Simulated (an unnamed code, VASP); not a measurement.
# Cross-check of InAs between VASP and the unnamed code, part 2 of 3

One calculation is typed for both programs; each brings its own data sets. How far apart do they land? The cell is taken from a series of runs on this material, whose earlier steps may have relaxed, scaled, displaced or heated it; both programs get it as it stands.

VASP 6.6.1 and the unnamed code.

So far: The structure; VASP: zone-centre phonons, PBE, pair 1.

## (3) the unnamed code: zone-centre phonons, PBE, pair 1

Level of this step: the unnamed code beside VASP: Kohn-Sham DFT, plane waves, PBE (unnamed code).

The unnamed code runs on its PAW soft_1 files.

The same cell, functional and mesh now go to the unnamed code, which takes its cutoff from its data sets.

The input, input.yaml:

```yaml
crystal:
  lattice:
    - [4.3172440441, 0.0, 0.0]
    - [-2.1586220221, 3.7388430165, 0.0]
    - [0.0, 0.0, 25.0]
  atoms:
    - { symbol: In, position: [0.3333333333, 0.6666666667, 0.4136708375] }
    - { symbol: As, position: [0.6666666667, 0.3333333333, 0.3863291625] }
  periodic: [true, true, false]
kpoints:
  mp_grid: { grid: [9, 9, 1] }
hamiltonian:
  xc: pbe
  pseudopotentials: { kind: paw, paw: { folder: soft_1 } }
scf:
  occupations: { method: fixed }
output:
  eigenvalues: true
phonons:
  method: dfpt
```

Command:

```console
$ dft run input.yaml --threads 8 --pin off --max-ram 16384MiB --backend cpu --events-out ev --progress --plain --runs-dir out
```

Numbers of over 12 decimals in the logs are rounded to 6 here.

What it wrote:

```text
Engine: dft, x86_64-unknown-linux-gnu
Pseudopotentials: kind: paw
Pseudopotential: In, paw, valence charge 13, recommended cutoff 420 eV (normal), soft_1/In.paw
Pseudopotential: As, paw, valence charge 15, recommended cutoff 420 eV (normal), soft_1/As.paw
Functional definition: PBE
  parameter kappa = 0.804
  parameter beta = 0.066725
  exchange = pbe_x(kappa = kappa, mu = beta*pi^2/3)
  correlation = pbe_c(beta = beta)
Crystal: 2 atoms, lattice volume = 403.537 Å³
Basis set: ecut = 420 eV, 7877 PW (Γ), exchange–correlation on 60×60×360 points (8 copies of the dense FFT grid, shifted against one another)
Bands: 18, of which v1, the nominal top of the filled ones, is band 14 counted from 1 (13 counted from 0)
Symmetry: 6 space group operations
k-points: 25 of 81 (irreducible under 2 space group operations, time reversal used)
Non-local potential: In, projectors of the file, l = 0: 2, l = 1: 2, l = 2: 2, l = 3: 1
Non-local potential: As, projectors of the file, l = 0: 2, l = 1: 2, l = 2: 3, l = 3: 1
PAW form: soft (Blöchl's): semilocal exchange-correlation on the pseudo side does not see the compensation charge
PAW one-centre angular grid: In, 590 points (default); XC on 64 Gauss nodes
PAW one-centre angular grid: As, 590 points (default); XC on 64 Gauss nodes
Initial density: superposition of atomic densities (neutral atoms: chi_scale 0, normalization atom)
Initial wavefunctions: pseudopotential atomic-orbital guess
Functional: x = pbe(κ = 0.804, μ = 0.219515), c = pbe(β = 0.066725)
SCF iter   1: F=—  HF=-10454.181227 eV  |F-HF|=—  |Δ(HF+E_count)|=         —  Δρ=1.27e-2  dr2=1.83e0  ethr=3.10e-3  ⟨swp⟩=5.9  Hψ=2307  notcnv=0  defer=47
preconditioner: auto → Resta (q_TF=auto, 1.749 Å⁻¹)  ε∞=1.3  [insulator: Δε(μ)=1.200 eV  Ē_g=13.619 eV  n_scr=30 (ndim 8)  ℏωp=7.8 eV  f_vac=0.784  ε∞_Penn≈1.3  vacuum switching on, ρ_ref=1.3e-2 e/Å³]
SCF iter   2: F=—  HF=-10453.941302 eV  |F-HF|=—  |Δ(HF+E_count)|=   2.40e-1  Δρ=7.74e-3  dr2=1.19e0  ethr=3.10e-3  ⟨swp⟩=4.1  Hψ=1096  notcnv=0  defer=48
SCF iter   3: F=—  HF=-10453.756698 eV  |F-HF|=—  |Δ(HF+E_count)|=   1.85e-1  Δρ=4.05e-3  dr2=1.42e-1  ethr=3.10e-3  ⟨swp⟩=4.6  Hψ=1082  notcnv=0  defer=50
SCF iter   4: F=—  HF=-10453.735209 eV  |F-HF|=—  |Δ(HF+E_count)|=   2.15e-2  Δρ=1.55e-3  dr2=9.86e-3  ethr=5.07e-4  ⟨swp⟩=3.2  Hψ=831  notcnv=0  defer=50
SCF iter   5: F=—  HF=-10453.734816 eV  |F-HF|=—  |Δ(HF+E_count)|=   3.93e-4  Δρ=3.27e-4  dr2=2.83e-4  ethr=3.52e-5  ⟨swp⟩=3.4  Hψ=839  notcnv=0  defer=50
SCF iter   6: F=—  HF=-10453.734977 eV  |F-HF|=—  |Δ(HF+E_count)|=   1.61e-4  Δρ=8.78e-5  dr2=1.75e-5  ethr=1.01e-6  ⟨swp⟩=2.7  Hψ=880  notcnv=0  defer=50
SCF iter   7: F=—  HF=-10453.734992 eV  |F-HF|=—  |Δ(HF+E_count)|=   1.51e-5  Δρ=2.45e-5  dr2=3.16e-6  ethr=6.26e-8  ⟨swp⟩=3.1  Hψ=934  notcnv=0  defer=50
SCF iter   8: F=—  HF=-10453.734989 eV  |F-HF|=—  |Δ(HF+E_count)|=   3.39e-6  Δρ=3.68e-6  dr2=8.83e-8  ethr=1.13e-8  ⟨swp⟩=2.6  Hψ=719  notcnv=0  defer=49
SCF iter   9: F=—  HF=-10453.734934 eV  |F-HF|=—  |Δ(HF+E_count)|=   5.50e-5  Δρ=1.44e-6  dr2=2.14e-8  ethr=3.16e-10  ⟨swp⟩=3.0  Hψ=937  notcnv=0  defer=47
SCF iter  10: F=—  HF=-10453.734934 eV  |F-HF|=—  |Δ(HF+E_count)|=   4.90e-9  Δρ=3.59e-7  dr2=6.18e-10  ethr=7.65e-11  ⟨swp⟩=2.3  Hψ=856  notcnv=0  defer=47
SCF iter  11: F=—  HF=-10453.734934 eV  |F-HF|=—  |Δ(HF+E_count)|=  6.42e-10  Δρ=1.43e-7  dr2=1.83e-10  ethr=1.00e-12  ⟨swp⟩=19.6  Hψ=4315  notcnv=0
SCF iter  12: F=-10453.734934 eV  HF=-10453.734934 eV  |F-HF|=4.37e-11  |Δ(HF+E_count)|=  6.73e-11  Δρ=4.93e-8  dr2=5.14e-11  ethr=1.00e-12  ⟨swp⟩=8.1  Hψ=2259  notcnv=0
SCF 1 converged in 12 iterations: F = -10453.734934 eV  dr2 = 5.14e-11
  greatest PAW one-centre occupation: 0.999 electrons in one spin orbital (limit 2), on the As atom at site 1 (counted from 0), in its partial waves of l = 2
DFPT response loops at Γ: preconditioner auto → none (the input reference at scf.mixing.eps_inf says where Resta's filter doesn't serve); β = 0.50; Broyden in place of MSR1
SCF converged after 12 iterations
Free energy (F): -10453.734934 eV
Harris-Foulkes:  -10453.734934 eV  (|F-HF|=4.37e-11)
Internal energy: -10453.734934 eV  (E = F + TS)
E sigma→0 (E₀):  -10453.734934 eV
Fermi energy:    -4.952580 eV
--- Per-component energies (eV) ---
  E_band       = -654.786255
  E_kinetic    = 314.051450
  E_local      = -27740.541339  (includes V_loc(G=0)·N_el)
  E_nonlocal   = -66.457394
  E_hartree    = 13693.951700
  E_xc         = -212.247480
  E_vxc        = -161.459641  (∫ρ·V_xc dr)
  E_paw        = -6221.967134  (= ΣΔE_a)
  E_vpaw       = -388.283060  (= ΣTr[D̂ρ^β])
  E_aug_tail   = 0.000139  (compensation charges beyond the density's cutoff)
  E_ewald      = 9779.475124
  E_smearing   = -0.000000  (= −TS)
  E_closure    = -0.000000  (closes the sum)
  Σ components = -10453.734934   (vs F -10453.734934, Δ=0.00e0)
--- Band table (eV; the first three rows and the last of 25) ---
  k-point 0: bands = [... 10 lower, -15.4103, -7.3047, -4.9526, -4.9526, -4.0492, -1.8325 (-1.8326°), -0.2735, 0.0565]
  k-point 1: bands = [... 10 lower, -15.3140, -7.4162, -5.8187, -5.1477, -3.1984, -1.6884 (-1.6884°), -0.2586, -0.1128]
  k-point 2: bands = [... 10 lower, -15.0434, -8.1537, -6.1864, -5.5646, -2.7077, -1.6343 (-1.6343°), -0.1714, 0.2966]
  k-point 24: bands = [... 10 lower, -14.4773, -9.4605, -6.8432, -5.5935, -2.7560, -0.4092 (-0.4092°), -0.0701, 0.9189]
  ° read free of the cell's end (the report's vacuum.weakly_bound_levels)
--- Phonons (Γ-DFPT): 4 representative perturbations + reference, on 25 of 81 k-points (Σ response iterations 17) ---
  k mesh reduced under 2 symmetry operations, with k and −k counted as one. Each operation leaves every solved perturbation unchanged. A smaller set is not used because it would not reduce the number of displacements times k-points to solve
  ASR residual: 1.183e-4 → 0.000e0 eV/Å²; symmetrization residual: 7.025e-5 eV/Å²
  ASR residual per site (eV/Å²): 1.29e-5 1.18e-4
  Γ frequencies (cm⁻¹): 0.00 0.00 0.00 123.57 229.08 229.08
  non-analytic LO–TO correction: not included (Born effective charges unavailable; polar crystals: no LO–TO splitting at Γ)
```

Elapsed: 9.5 s, on 8 threads of Intel Xeon Platinum 8581C at 2.30GHz (Emerald Rapids), shared host; peak memory 1.4 GiB.

In the SCF lines HF is the Harris–Foulkes energy and dr2 the Hartree energy of the density residual, in eV; the loop may stop once dr2 is under the threshold and the program's other checks hold. Hψ counts applications of the Hamiltonian.

## (4) Comparison

Known differences besides the potentials themselves: fixed occupations in the unnamed code, narrow Gaussian smearing in VASP; the unnamed code cuts the interaction across the vacuum, VASP repeats the sheet with a dipole correction (LDIPOL); the data sets hold 28 valence electrons in the unnamed code (on its PAW soft_1 files) and 18 in VASP; the cutoff is 420 eV in the unnamed code and 500 eV in VASP. Total energies have different zeros and are not compared.

Compared:

| quantity | unnamed code | VASP | difference |
| --- | --- | --- | --- |
| frequency 1 of the sorted lists (cm⁻¹) | 0.0 | -16.4 | +16.4 |

That frequency is where the two lists differ most. Here are all the zone-centre modes by rising frequency (cm⁻¹; imaginary ones negative). Three are rigid translations and should lie at zero:

| program | modes |
| --- | --- |
| unnamed code | 0.0, 0.0, 0.0, 123.6, 229.1, 229.1 |
| VASP | -16.4, -0.1, -0.1, 120.5, 229.2, 229.2 |

Not compared: the zone-centre modes one by one (VASP has an acoustic mode far from zero). Where the cell holds vacuum, a pressure given here is an average over it and none of the material.

## (5) the unnamed code: zone-centre phonons, PBE, pair 2

Second derivatives magnify differences that forces hide, and they need a tight electronic threshold.

The cell is taken from a series of runs on this material, whose earlier steps may have relaxed, scaled, displaced or heated it; both programs get it as it stands.

input.yaml, the sections that differ from step 3:

```yaml
crystal:
  lattice:
    - [4.2736355184, 0.0, 0.0]
    - [-2.1368177592, 3.7766091076, 0.0]
    - [0.0, 0.0, 25.0]
  atoms:
    - { symbol: In, position: [0.3346167472, 0.6692334943, 0.4136779977] }
    - { symbol: As, position: [0.6653832528, 0.3307665057, 0.3863220023] }
  periodic: [true, true, false]
# kpoints, hamiltonian, scf, output, phonons: as in step 3
```

What it wrote:

```text
zone centre: on kpoints.mp_grid the ground state, and the responses unless they are solved on pairs of k-points, stand on 25 of the mesh's 81 k-points, reduced under 2 symmetry operations, with k and −k counted as one. Each operation leaves every solved displacement unchanged or reverses it
[...]
Crystal: 2 atoms, lattice volume = 403.496 Å³
[...]
k-point 2: bands = [... 10 lower, -15.0529, -8.2012, -6.2045, -5.4712, -2.6657, -1.5961 (-1.5961°), -0.2095, 0.2821]
  k-point 24: bands = [... 10 lower, -14.4578, -9.4462, -6.8676, -5.5813, -2.7563, -0.5035 (-0.5035°), -0.1301, 0.9061]
  ° read free of the cell's end (the report's vacuum.weakly_bound_levels)
[...]
ASR residual: 6.782e-5 → 0.000e0 eV/Å²; symmetrization residual: 4.699e-5 eV/Å²
  ASR residual per site (eV/Å²): 6.78e-5 4.90e-5
  Γ frequencies (cm⁻¹): 0.00 0.00 0.00 123.63 228.92 228.94
[...]
[key lines of the parts left out:]
SCF converged after 11 iterations
Free energy (F): -10453.732529 eV
Fermi energy:    -4.875051 eV
```

Wall time 13 s (8 threads of Intel Xeon Platinum 8581C at 2.30GHz (Emerald Rapids), shared host); peak memory 1.4 GiB.

## (6) VASP: zone-centre phonons, PBE, pair 2

The same cell, functional and mesh now go to VASP, with its own data sets.

The input, INCAR:

```
SYSTEM = InAs
PREC = Accurate
ENCUT = 500
EDIFF = 1E-08
NELM = 120
ISMEAR = 0
SIGMA = 0.01
LREAL = .FALSE.
ALGO = Normal
GGA = PE
NBANDS = 15
LORBIT = 11
LWAVE = .FALSE.
LCHARG = .FALSE.
ISIF = 2
LDIPOL = .TRUE.
IDIPOL = 3
DIPOL = 0.5 0.5 0.4
LVHAR = .TRUE.
IBRION = 8
LASPH = .TRUE.
GGA_COMPAT = .FALSE.
EFERMI = MIDGAP
NELMDL = -8
KPAR = 2
```

The input, POSCAR:

```
InAs
1.0
    4.2736355184      0.0000000000      0.0000000000
   -2.1368177592      3.7766091076      0.0000000000
    0.0000000000      0.0000000000     25.0000000000
In As
1 1
Direct
    0.3346167472      0.6692334943      0.4136779977
    0.6653832528      0.3307665057      0.3863220023
```

The input, KPOINTS:

```
Automatic mesh
0
Gamma
9 9 1
0 0 0
```

PAW data sets: In_d and As (PBE family, release 64).

Command:

```console
$ mpirun -np 2 vasp_std
```

What it wrote:

```text
[... set-up lines as in an earlier step ...]
 entering main loop
       N       E                     dE             d eps       ncg     rms          rms(c)
DAV:   1     0.103363151936E+03    0.10336E+03   -0.62617E+03   870   0.782E+02
DAV:   2     0.292593493644E+01   -0.10044E+03   -0.97896E+02   925   0.206E+02
DAV:   3    -0.702279942877E+01   -0.99487E+01   -0.98967E+01   934   0.734E+01
DAV:   4    -0.736040238759E+01   -0.33760E+00   -0.33713E+00   974   0.177E+01
[...]
DAV:  27    -0.690878768487E+01   -0.82343E-07   -0.39650E-10   676   0.117E-04    0.345E-05
DAV:  28    -0.690878771423E+01   -0.29363E-07   -0.44574E-12   669   0.135E-04    0.373E-05
DAV:  29    -0.690878772209E+01   -0.78553E-08    0.83846E-10   739   0.815E-05
   1 F= -.69087877E+01 E0= -.69087877E+01  d E =0.000000E+00
 Linear response reoptimize wavefunctions to high precision
DAV:   1    -0.690878772913E+01   -0.70490E-08    0.89366E-10   711   0.336E-05
DAV:   2    -0.690878772919E+01   -0.57753E-10    0.95075E-10   732   0.158E-05
 Linear response DOF=           6
 Linear response progress:
[...]
RMM:  11    -0.449854839164E-01   -0.10633E-06    0.15667E-07  1555   0.168E-04    0.190E-05
RMM:  12    -0.449855545988E-01   -0.70682E-07    0.56866E-08  1490   0.617E-05    0.150E-05
RMM:  13    -0.449855558882E-01   -0.12894E-08   -0.49926E-09  1630   0.312E-05    0.247E-06
 first order change of Fermi-energy  -0.11014E+01
 force on displaced ion       2 direction 2 :  -0.000  -8.757  -0.062
 Linear response progress:
  Degree of freedom:   6/  6
       N       E                     dE             d eps       ncg     rms          rms(c)
RMM:   1    -0.563627981707E-01   -0.56363E-01    0.29266E-02  1560   0.117E+00
RMM:   2    -0.554279285969E-01    0.93487E-03   -0.15435E-03  1356   0.261E-01    0.845E-02
RMM:   3    -0.548158032715E-01    0.61213E-03   -0.12499E-03  1370   0.183E-01    0.300E-02
RMM:   4    -0.548271859616E-01   -0.11383E-04   -0.13004E-04  1483   0.759E-02    0.198E-02
[...]
RMM:  22    -0.550739566211E-01   -0.80456E-07   -0.79310E-09  1540   0.140E-05    0.289E-06
RMM:  23    -0.550739934827E-01   -0.36862E-07   -0.15115E-09  1395   0.115E-05    0.647E-07
RMM:  24    -0.550739989404E-01   -0.54577E-08    0.29653E-09  1272   0.104E-05    0.117E-06
 first order change of Fermi-energy  -0.18148E+01
 force on displaced ion       2 direction 3 :   0.000  -0.054  -2.914
 Linear response finished
```

OUTCAR, selected parts (step 6):

```text
  Total        0.8000965      0.3313862     -0.0056152      0.0000000      0.0000213      0.0000000
  in kB        3.1769724      1.3158474     -0.0222966      0.0000000      0.0000847      0.0000000
  external PRESSURE =       1.4901744 kB  Pullay stress =       0.0000000 kB

 POSITION                                       TOTAL-FORCE (eV/Angst)
 -----------------------------------------------------------------------------------
      0.00000      2.52743     10.34195         0.000000      0.000665      0.003727
      2.13682      1.24918      9.65805         0.000000     -0.000665     -0.003727
 -----------------------------------------------------------------------------------
    total drift:                               -0.000000      0.000784      0.000202

[... 2 further parts left out ...]
```

## (7) Comparison

What differs besides the data sets and the points named for the pairs above, as far as they apply: the data sets hold 28 valence electrons in the unnamed code (on its PAW soft_1 files) and 18 in VASP. Total energies have different zeros and are not compared.

Both answers:

| quantity | unnamed code | VASP | difference |
| --- | --- | --- | --- |
| frequency 1 of the sorted lists (cm⁻¹) | 0.0 | -16.4 | +16.4 |

That frequency is where the two lists differ most. Here are all the zone-centre modes by rising frequency (cm⁻¹; imaginary ones negative). Three are rigid translations and should lie at zero:

| program | modes |
| --- | --- |
| unnamed code | 0.0, 0.0, 0.0, 123.6, 228.9, 228.9 |
| VASP | -16.4, -0.1, -0.1, 120.6, 229.2, 229.3 |

Not compared: the zone-centre modes one by one (VASP has an acoustic mode far from zero). Where the cell holds vacuum, a pressure given here is an average over it and none of the material.

## Rerun: the dipole correction in a response run

The input of VASP's phonon run in step 6 combines linear response (IBRION = 8) with the dipole correction (LDIPOL). VASP doesn't warn of that, but in this version the combination can spoil the modes that move atoms along the normal. The modes show it: a free slab can be moved in any direction at no cost, so three of them must be zero, yet only two lie within 10 cm⁻¹ of zero.

The rerun leaves the dipole correction out. Changes to INCAR:

```diff
-LDIPOL = .TRUE.
-IDIPOL = 3
-DIPOL = 0.5 0.5 0.4
-LVHAR = .TRUE.
-KPAR = 2
+KPAR = 4
```

KPAR shares the k points among the ranks. Before and after:

| run | LDIPOL |
| --- | --- |
| first run | on |
| rerun | off |
| finite displacements | on |

The modes in cm⁻¹, with imaginary ones negative and each column sorted, so that a row need not be the same vibration throughout:

| no. | first run | rerun | finite displacements | unnamed code, unchanged |
| --- | --- | --- | --- | --- |
| 1 | -16.4 | -0.1 | -0.1 | 0.0 |
| 2 | -0.1 | -0.1 | -0.1 | 0.0 |
| 3 | -0.1 | 0.0 | 0.0 | 0.0 |
| 4 | 120.6 | 123.3 | 123.4 | 123.6 |
| 5 | 229.2 | 229.2 | 229.2 | 228.9 |
| 6 | 229.3 | 229.3 | 229.2 | 228.9 |

Finite displacements (IBRION = 6) are an independent check, and do work with the dipole correction. Row by row, the rerun and that check differ by at most 0.2 cm⁻¹. The first run was on 2 MPI ranks of Intel Xeon Platinum 8488C (Sapphire Rapids), shared host. The new runs used another build of VASP 6.6.1, on 4 MPI ranks of AMD EPYC (Zen 3) in a virtual machine, shared host.

Other runs of this study shared this setting, and were rerun too (modes are numbered from the lowest):

| run | quantity | first | rerun |
| --- | --- | --- | --- |
| PBE phonon run, first cell vector 4.317 Å | mode 1 (cm⁻¹) | -16.4 | 0.0 |
|  | mode 4 (cm⁻¹) | 120.5 | 123.2 |

Row by row, the first run and the rerun differ most at no. 1 (-16.4 against -0.1 cm⁻¹). Row by row, the rerun and the unnamed code differ by at most 0.4 cm⁻¹. These values supersede the first ones. Other numbers and conclusions above still rest on the first settings, and may be off too.

[end of part 2 of 3]

[Lines on the potential files, build, host, timing and source positions are cut from VASP's logs without a mark.]

[Logs are printed without paths, hosts, clocks, repeated set-up lines and the standing remarks that a program may print on its own settings, such as how far it seeks lower states.]

[Hosts, paths, dates, database ids (printed as entryN), source tags and the programs' standing remarks are cut or masked in the printed files.]

[VASP runs that did not converge can be left out without a line of their own.]
